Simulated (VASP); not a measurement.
# What goes wrong when the modes of SnSe2 are computed with a bad input, part 2 of 3

Some phonon runs on SnSe2 get a fault in the input on purpose. Which of them show, and how? The starting structure is a measured crystal structure from the Crystallography Open Database.

VASP 6.6.1.

### Step 2. Reference modes (continued)

Level of this step: LDA; plane waves and PAW (Sn_d, Se) (VASP).

Parts of OUTCAR (step 2):

```text
ion  position               nearest neighbor table
   1  0.000  0.000  0.000-   2 2.70   3 2.70   3 2.70   2 2.70   2 2.70   3 2.70
   2  0.667  0.333  0.732-   1 2.70   1 2.70   1 2.70
   3  0.333  0.667  0.268-   1 2.70   1 2.70   1 2.70

  LATTYP: Found a hexagonal cell.
 ALAT       =     3.8037000948
 C/A-ratio  =     1.5493718596

 Subroutine GETGRP returns: Found 12 space group operations
 (whereof 12 operations were pure point group operations)

The static configuration has the point symmetry D_3d.

 Found     72 irreducible k-points:

   k-points           NKPTS =     72   k-points in BZ     NKDIM =     72   number of bands    NBANDS=     19

   dimension x,y,z NGX =    28 NGY =   28 NGZ =   42
   dimension x,y,z NGXF=    56 NGYF=   56 NGZF=   84

   ENCUT  =  450.0 eV  33.07 Ry    5.75 a.u.   6.58  6.58 10.19*2*pi/ulx,y,z

   NELECT =      26.0000    total number of electrons

 k-points in reciprocal lattice and weights: Automatic mesh
   0.00000000  0.00000000  0.00000000       0.002
   0.10000000  0.00000000  0.00000000       0.010
   0.20000000  0.00000000  0.00000000       0.010
   0.30000000  0.00000000  0.00000000       0.010
   0.40000000  0.00000000  0.00000000       0.010
   0.50000000  0.00000000  0.00000000       0.005
   0.10000000  0.10000000  0.00000000       0.010
   0.20000000  0.10000000  0.00000000       0.020
   0.30000000  0.10000000  0.00000000       0.020
[...]
0.40000000  0.20000000  0.50000000       0.010
   0.30000000  0.30000000  0.50000000       0.010

 average (electrostatic) potential at core
       1-101.8800       2 -59.0830       3 -59.0830

  Total       -0.0013404     -0.0013404      0.0040755     -0.0000000      0.0000000      0.0000000
  in kB       -0.0290839     -0.0290839      0.0884269     -0.0000000      0.0000000      0.0000000
  external PRESSURE =       0.0100864 kB  Pullay stress =       0.0000000 kB

  energy-cutoff  :      450.00
  volume of cell :       73.84
      direct lattice vectors                 reciprocal lattice vectors
     3.803700095  0.000000000  0.000000000     0.262901905  0.151786485  0.000000000
    -1.901850047  3.294100910  0.000000000     0.000000000  0.303572971  0.000000000
     0.000000000  0.000000000  5.893345889     0.000000000  0.000000000  0.169682896

 POSITION                                       TOTAL-FORCE (eV/Angst)
 -----------------------------------------------------------------------------------
      0.00000      0.00000      0.00000        -0.000000      0.000000      0.000000
      1.90185      1.09803      4.31507        -0.000000      0.000000     -0.000663
     -0.00000      2.19607      1.57827         0.000000     -0.000000      0.000663
 -----------------------------------------------------------------------------------
    total drift:                               -0.000000      0.000000      0.000000

 MACROSCOPIC STATIC DIELECTRIC TENSOR (including local field effects in DFT)
 ------------------------------------------------------
          13.906715     0.000000     0.000000
           0.000000    13.906715     0.000000
           0.000000     0.000000    14.583298
 ------------------------------------------------------

 PIEZOELECTRIC TENSOR (including local field effects)  for field in x, y, z        (C/m^2)
          XX          YY          ZZ          XY          YZ          ZX
  --------------------------------------------------------------------------------
  x     0.00000     0.00000     0.00000     0.00000     0.00000     0.00000
  y     0.00000     0.00000     0.00000     0.00000     0.00000     0.00000
  z     0.00000     0.00000     0.00000     0.00000     0.00000     0.00000

 BORN EFFECTIVE CHARGES (including local field effects) (in |e|, cummulative output)
 ---------------------------------------------------------------------------------
 ion    1
    1     5.21688     0.00000     0.00000
    2     0.00000     5.21688     0.00000
    3    -0.00000     0.00000     2.65209
 ion    2
    1    -2.60844     0.00000     0.00000
    2     0.00000    -2.60844     0.00000
    3     0.00000    -0.00000    -1.32605
 ion    3
    1    -2.60844     0.00000     0.00000
    2     0.00000    -2.60844     0.00000
    3     0.00000    -0.00000    -1.32605

 Eigenvectors and eigenvalues of the dynamical matrix
 ----------------------------------------------------

   1 f  =    7.275815 THz    45.715293 2PiTHz  242.695060 cm-1    30.090339 meV
             X         Y         Z           dx          dy          dz
      0.000000  0.000000  0.000000    -0.000000    0.000000   -0.756316
      1.901850  1.098034  4.315072    -0.000000    0.000000    0.462594
     -0.000000  2.196067  1.578274     0.000000   -0.000000    0.462594

   2 f  =    5.429986 THz    34.117605 2PiTHz  181.124820 cm-1    22.456606 meV
             X         Y         Z           dx          dy          dz
      0.000000  0.000000  0.000000    -0.000000    0.000000    0.000000
      1.901850  1.098034  4.315072    -0.000000    0.000000    0.707107
     -0.000000  2.196067  1.578274     0.000000   -0.000000   -0.707107

   3 f  =    4.361771 THz    27.405816 2PiTHz  145.493020 cm-1    18.038827 meV
             X         Y         Z           dx          dy          dz
      0.000000  0.000000  0.000000     0.755879    0.000001   -0.000000
      1.901850  1.098034  4.315072    -0.462951   -0.000000   -0.000000
     -0.000000  2.196067  1.578274    -0.462951   -0.000000   -0.000000

   4 f  =    4.361771 THz    27.405816 2PiTHz  145.493020 cm-1    18.038827 meV
             X         Y         Z           dx          dy          dz
      0.000000  0.000000  0.000000    -0.000001    0.755879   -0.000000
      1.901850  1.098034  4.315072     0.000000   -0.462951   -0.000000
     -0.000000  2.196067  1.578274     0.000000   -0.462951   -0.000000

   5 f  =    3.815050 THz    23.970663 2PiTHz  127.256355 cm-1    15.777770 meV
             X         Y         Z           dx          dy          dz
      0.000000  0.000000  0.000000     0.000000   -0.000000   -0.000000
      1.901850  1.098034  4.315072     0.707107   -0.000003   -0.000000
     -0.000000  2.196067  1.578274    -0.707107    0.000003   -0.000000

   6 f  =    3.815050 THz    23.970663 2PiTHz  127.256355 cm-1    15.777770 meV
             X         Y         Z           dx          dy          dz
      0.000000  0.000000  0.000000     0.000000    0.000000    0.000000
      1.901850  1.098034  4.315072    -0.000003   -0.707107    0.000000
     -0.000000  2.196067  1.578274     0.000003    0.707107    0.000000

   7 f/i=    0.002122 THz     0.013332 2PiTHz    0.070779 cm-1     0.008775 meV
             X         Y         Z           dx          dy          dz
      0.000000  0.000000  0.000000    -0.631292   -0.173544   -0.000000
      1.901850  1.098034  4.315072    -0.515368   -0.141676   -0.000000
     -0.000000  2.196067  1.578274    -0.515368   -0.141676   -0.000000

   8 f/i=    0.002122 THz     0.013332 2PiTHz    0.070779 cm-1     0.008775 meV
             X         Y         Z           dx          dy          dz
      0.000000  0.000000  0.000000    -0.173544    0.631292    0.000000
      1.901850  1.098034  4.315072    -0.141676    0.515368    0.000000
     -0.000000  2.196067  1.578274    -0.141676    0.515368    0.000000

   9 f/i=    0.008402 THz     0.052790 2PiTHz    0.280251 cm-1     0.034747 meV
             X         Y         Z           dx          dy          dz
      0.000000  0.000000  0.000000     0.000000    0.000000   -0.654207
      1.901850  1.098034  4.315072     0.000000    0.000000   -0.534796
     -0.000000  2.196067  1.578274     0.000000    0.000000   -0.534796

 MACROSCOPIC STATIC DIELECTRIC TENSOR IONIC CONTRIBUTION
 ------------------------------------------------------
          12.640133    -0.000000     0.000000
          -0.000000    12.640133     0.000000
           0.000000     0.000000     1.173699
 ------------------------------------------------------

 ELASTIC MODULI CONTR FROM IONIC RELAXATION (kBar)
 Direction    XX          YY          ZZ          XY          YZ          ZX
 --------------------------------------------------------------------------------
 XX        -129.4118   -110.2983   -318.6615      0.0000     41.0175     -0.0000
 YY        -110.2983   -129.4118   -318.6615     -0.0000    -41.0175      0.0000
 ZZ        -318.6615   -318.6615   -847.2330     -0.0000      0.0000      0.0000
 XY           0.0000     -0.0000     -0.0000     -9.5567     -0.0000     53.8470
 YZ          41.0175    -41.0175      0.0000     -0.0000   -176.0477      0.0000
 ZX          -0.0000      0.0000      0.0000     53.8470      0.0000   -303.3985
 --------------------------------------------------------------------------------

 PIEZOELECTRIC TENSOR IONIC CONTR  for field in x, y, z        (C/m^2)
          XX          YY          ZZ          XY          YZ          ZX
  --------------------------------------------------------------------------------
  x     0.00000     0.00000     0.00000     0.00000    -0.00000    -0.00000
  y     0.00000    -0.00000     0.00000    -0.00000    -0.00000     0.00000
  z    -0.00000    -0.00000    -0.00000    -0.00000     0.00000     0.00000
```

Energies printed during the response cycles are not total energies of the cell.

Reference: the zone-centre modes are A2u 242.7, A1g 181.1, Eu 145.5, Eg 127.3 cm⁻¹.

### Step 3. Modes with finite displacements, else as the reference

Against step 2 the input has IBRION = 6, NFREE = 2, POTIM = 0.015, no LEPSILON and no LPEAD (also changed: NSW).

The input, INCAR:

```
SYSTEM = SnSe2
PREC = Accurate
ENCUT = 450
EDIFF = 1E-08
NELM = 100
ISMEAR = 0
SIGMA = 0.03
LREAL = .FALSE.
ALGO = Normal
GGA = CA
NBANDS = 19
LORBIT = 11
LWAVE = .FALSE.
LCHARG = .FALSE.
KPAR = 4
IBRION = 6
NFREE = 2
POTIM = 0.015
NSW = 1
ISIF = 2
```

The input, POSCAR:

```
SnSe2
1.0
    3.8037000948      0.0000000000      0.0000000000
   -1.9018500474      3.2941009104      0.0000000000
    0.0000000000      0.0000000000      5.8933458894
Sn Se
1 2
Direct
    0.0000000000      0.0000000000      0.0000000000
    0.6666666667      0.3333333333      0.7321938924
    0.3333333333      0.6666666667      0.2678061076
```

The input, KPOINTS:

```
Automatic mesh
0
Gamma
10 10 6
0 0 0
```

The projector-augmented-wave data sets are Sn_d and Se (LDA family, release 64).

Run with:

```
mpirun -np 4 vasp_std
```

The log of the run:

```text
[... set-up lines as in an earlier step ...]
 entering main loop
       N       E                     dE             d eps       ncg     rms          rms(c)
[... 15 cycles as in an earlier step ...]
   1 F= -.13794301E+02 E0= -.13794301E+02  d E =-.105449E-08
[... from here on, the cycles between the ionic steps are left out ...]
   2 F= -.13793716E+02 E0= -.13793716E+02  d E =-.104062E-08
   3 F= -.13793716E+02 E0= -.13793716E+02  d E =-.104079E-08
   4 F= -.13792660E+02 E0= -.13792660E+02  d E =-.113630E-08
   5 F= -.13792660E+02 E0= -.13792660E+02  d E =-.113623E-08
   6 F= -.13793894E+02 E0= -.13793894E+02  d E =-.180876E-08
   7 F= -.13793894E+02 E0= -.13793894E+02  d E =-.180885E-08
   8 F= -.13793336E+02 E0= -.13793336E+02  d E =-.580436E-10
   9 F= -.13793382E+02 E0= -.13793382E+02  d E =-.178528E-07
 Finite differences progress:
  Degree of freedom:   4/  4
  Displacement:        2/  2
  Total:               8/  8
```

Elapsed: 5.6 min, on 4 MPI ranks of Intel Xeon Platinum 8375C at 2.90GHz (Ice Lake), shared host; peak memory 2.4 GiB; 21 min of CPU time.

OUTCAR, selected parts (step 3):

```text
  Total       -0.0744263     -0.0744263     -0.2003436      0.0000000      0.0000000     -0.0000000
  in kB       -1.6148482     -1.6148482     -4.3469141      0.0000000      0.0000000     -0.0000000
  external PRESSURE =      -2.5255368 kB  Pullay stress =       0.0000000 kB

 POSITION                                       TOTAL-FORCE (eV/Angst)
 -----------------------------------------------------------------------------------
      0.00000      0.00000      0.00000        -0.000000     -0.000000     -0.108581
      1.90185      1.09803      4.30007        -0.000000      0.000000      0.124222
     -0.00000      2.19607      1.57827         0.000000      0.000000     -0.015640
 -----------------------------------------------------------------------------------
    total drift:                                0.000000      0.000000      0.000077

  FREE ENERGIE OF THE ION-ELECTRON SYSTEM (eV)
  ---------------------------------------------------
  free  energy   TOTEN  =       -13.7933819761 eV

  energy  without entropy=      -13.7933819582  energy(sigma->0) =      -13.79338197

[... 2 parts as in an earlier step ...]

[... 1 further part left out ...]
[key lines of the parts left out:]
E-fermi :   4.9489
```

The last energy, forces and stress in OUTCAR belong to the last displaced cell, not to that of POSCAR.

With finite displacements, else as the reference the modes are A2u 242.5, A1g 181.1, Eu 145.5, Eg 127.2 cm⁻¹; the largest shift is -0.2 cm⁻¹, in A2u, from the reference.

### Step 4. Modes with a cutoff far too low

A slip made on purpose: a cutoff far too low. Against step 2 the input has ENCUT = 130 (also changed: NELM).

The input, INCAR:

```
SYSTEM = SnSe2
PREC = Accurate
ENCUT = 130
EDIFF = 1E-08
NELM = 60
ISMEAR = 0
SIGMA = 0.03
LREAL = .FALSE.
ALGO = Normal
GGA = CA
NBANDS = 19
LORBIT = 11
LWAVE = .FALSE.
LCHARG = .FALSE.
KPAR = 4
IBRION = 8
LEPSILON = .TRUE.
LPEAD = .TRUE.
ISIF = 2
```

POSCAR is that of step 3.

KPOINTS is that of step 3.

Run with:

```
mpirun -np 4 vasp_std
```

The log of the run:

```text
[... set-up lines as in an earlier step ...]
 entering main loop
       N       E                     dE             d eps       ncg     rms          rms(c)
DAV:   1     0.751814884868E+02    0.75181E+02   -0.67522E+03  3278   0.447E+02
DAV:   2     0.620848536341E+00   -0.74561E+02   -0.73309E+02  3382   0.152E+02
DAV:   3    -0.158619194659E+01   -0.22070E+01   -0.22014E+01  3159   0.257E+01
DAV:   4    -0.159567540289E+01   -0.94835E-02   -0.94810E-02  3074   0.178E+00
[...]
DAV:  14     0.766422211368E+00   -0.12322E-06   -0.65877E-08  2996   0.176E-03    0.973E-04
DAV:  15     0.766422200326E+00   -0.11042E-07   -0.11075E-08  1604   0.691E-04    0.346E-04
DAV:  16     0.766422202801E+00    0.24747E-08   -0.25652E-09  1422   0.240E-04
   1 F= 0.76642220E+00 E0= 0.76664974E+00  d E =-.455084E-03
 Linear response reoptimize wavefunctions to high precision
DAV:   1     0.766422206983E+00    0.41823E-08   -0.29400E-10  1482   0.865E-05
DAV:   2     0.766422206983E+00   -0.45475E-12   -0.19191E-11  1413   0.234E-05
 Linear response to external field (no local field effect), progress :
[...]
first order change of Fermi-energy  -0.56289E-05
 force on displaced ion       2 direction 1 :  -3.518   0.000   0.000
 Born effective charge ion    2 direction 1 :   7.128   0.000   0.000
 Linear response progress:
  Degree of freedom:   4/  4
       N       E                     dE             d eps       ncg     rms          rms(c)
RMM:   1    -0.935013167146E-01   -0.93501E-01    0.86990E-02  5835   0.117E+00
RMM:   2    -0.927808699356E-01    0.72045E-03   -0.30568E-03  4550   0.244E-01    0.121E-01
RMM:   3    -0.925753462171E-01    0.20552E-03   -0.37751E-04  4763   0.716E-02    0.629E-02
RMM:   4    -0.925764475189E-01   -0.11013E-05   -0.78350E-05  4978   0.370E-02    0.304E-02
RMM:   5    -0.926243398628E-01   -0.47892E-04   -0.20570E-05  4881   0.191E-02    0.833E-03
RMM:   6    -0.926338279836E-01   -0.94881E-05   -0.12356E-06  4565   0.510E-03    0.151E-03
RMM:   7    -0.926357561483E-01   -0.19282E-05   -0.12459E-07  5031   0.134E-03    0.619E-04
RMM:   8    -0.926357501383E-01    0.60100E-08   -0.11298E-08  5005   0.343E-04    0.123E-04
 first order change of Fermi-energy   0.29771E+00
 force on displaced ion       2 direction 3 :   0.000   0.000  -7.922
 Born effective charge ion    2 direction 3 :   0.000   0.000   7.128
 Born effective charges drift removed
 Linear response finished
```

It took 52 s on 4 MPI ranks; peak memory 1 GiB; 3.4 min of CPU time.

From OUTCAR (step 4):

```text
  Total     -112.4260704   -112.4260704   -112.5924452     -0.0000000      0.0000000      0.0000000
  in kB    -2439.3410034  -2439.3410033  -2442.9508852     -0.0000000      0.0000000      0.0000000
  external PRESSURE =   -2440.5442973 kB  Pullay stress =       0.0000000 kB

 POSITION                                       TOTAL-FORCE (eV/Angst)
 -----------------------------------------------------------------------------------
      0.00000      0.00000      0.00000         0.000000      0.000000      0.000000
      1.90185      1.09803      4.31507        -0.000000      0.000000      0.170125
     -0.00000      2.19607      1.57827         0.000000      0.000000     -0.170125
 -----------------------------------------------------------------------------------
    total drift:                               -0.000000     -0.000000      0.000000

 MACROSCOPIC STATIC DIELECTRIC TENSOR (including local field effects in DFT)
 ------------------------------------------------------
           1.000000     0.000000     0.000000
           0.000000     1.000000     0.000000
           0.000000     0.000000     1.000000
 ------------------------------------------------------

 MACROSCOPIC STATIC DIELECTRIC TENSOR IONIC CONTRIBUTION
 ------------------------------------------------------
           0.005791    -0.000000    -0.000000
          -0.000000     0.005791     0.000000
          -0.000000     0.000000     0.002114
 ------------------------------------------------------

[... 1 part as in an earlier step ...]

[... 1 further part left out ...]
```

The dielectric tensor of 1.00 in OUTCAR stands for a response that wasn't computed and is no result.

With a cutoff far too low the modes are A2u 236.2, A1g 173.7, Eu 142.0, Eg 126.1 cm⁻¹; the largest shift is -7.4 cm⁻¹, in A1g, from the reference.

### Rerun: too coarse a k mesh for the dielectric tensor

The dielectric tensor of the phonon run of SnSe2 at LDA with a 10×10×6 mesh, ENCUT = 450, PREC = Accurate, EDIFF = 1e-08 and 24.61 Å³ of cell an atom comes from a 10×10×6 mesh. It converges far more slowly with the k mesh than the energy does, because the transitions with the least energy weigh most and often lie in a small part of the zone. VASP doesn't warn of that, so only denser meshes can show it.

The rerun has a denser mesh (without the modes, to save time). Changes to INCAR:

```diff
-KPAR = 4
+KPAR = 1
-IBRION = 8
```

KPOINTS:

```
Automatic mesh
0
Gamma
20 20 12
0 0 0
```

VASP rounds the bands to 32 for these ranks. Before and after:

| run | k mesh | ε∞ xx | ε∞ zz | Born charge zz of the first Sn (e) | Born charge zz of the first Se (e) | wall time |
| --- | --- | --- | --- | --- | --- | --- |
| first run | 10×10×6 | 13.907 | 14.583 | 2.652 | -1.326 | 9.7 min |
| the same again | 10×10×6 | 13.907 | 14.583 | 2.652 | -1.326 | 3.7 min |
| test | 15×15×9 | 14.150 | 14.937 | 2.666 | -1.333 | 4 min |
| rerun | 20×20×12 | 14.196 | 15.015 | 2.668 | -1.334 | 13 min |

The last step of the series changes these results by at most 0.078 in ε∞ and 0.003 e, which is about how well the rerun is converged in this setting. The first run was on 4 MPI ranks of Intel Xeon Platinum 8375C at 2.90GHz (Ice Lake), shared host. The new runs used another build of VASP 6.6.1, on 16 MPI ranks of AMD EPYC (Zen 3) in a virtual machine, shared host.

ε∞ xx goes from 13.907 to 14.196 (+2.1 %) and ε∞ zz goes from 14.583 to 15.015 (+3.0 %). The new values replace the first ones. Whatever else rests on the first run is still printed as it gave it, and may be off too.

(Part 2 of 3 ends here.)

[Lines on the potential files, build, host, timing and source positions are cut from VASP's logs without a mark.]

[Logs are printed without paths, hosts, clocks, repeated set-up lines and the standing remarks that a program may print on its own settings, such as how far it seeks lower states.]

[Hosts, paths, dates, database ids (printed as entryN), source tags and the programs' standing remarks are cut or masked in the printed files.]
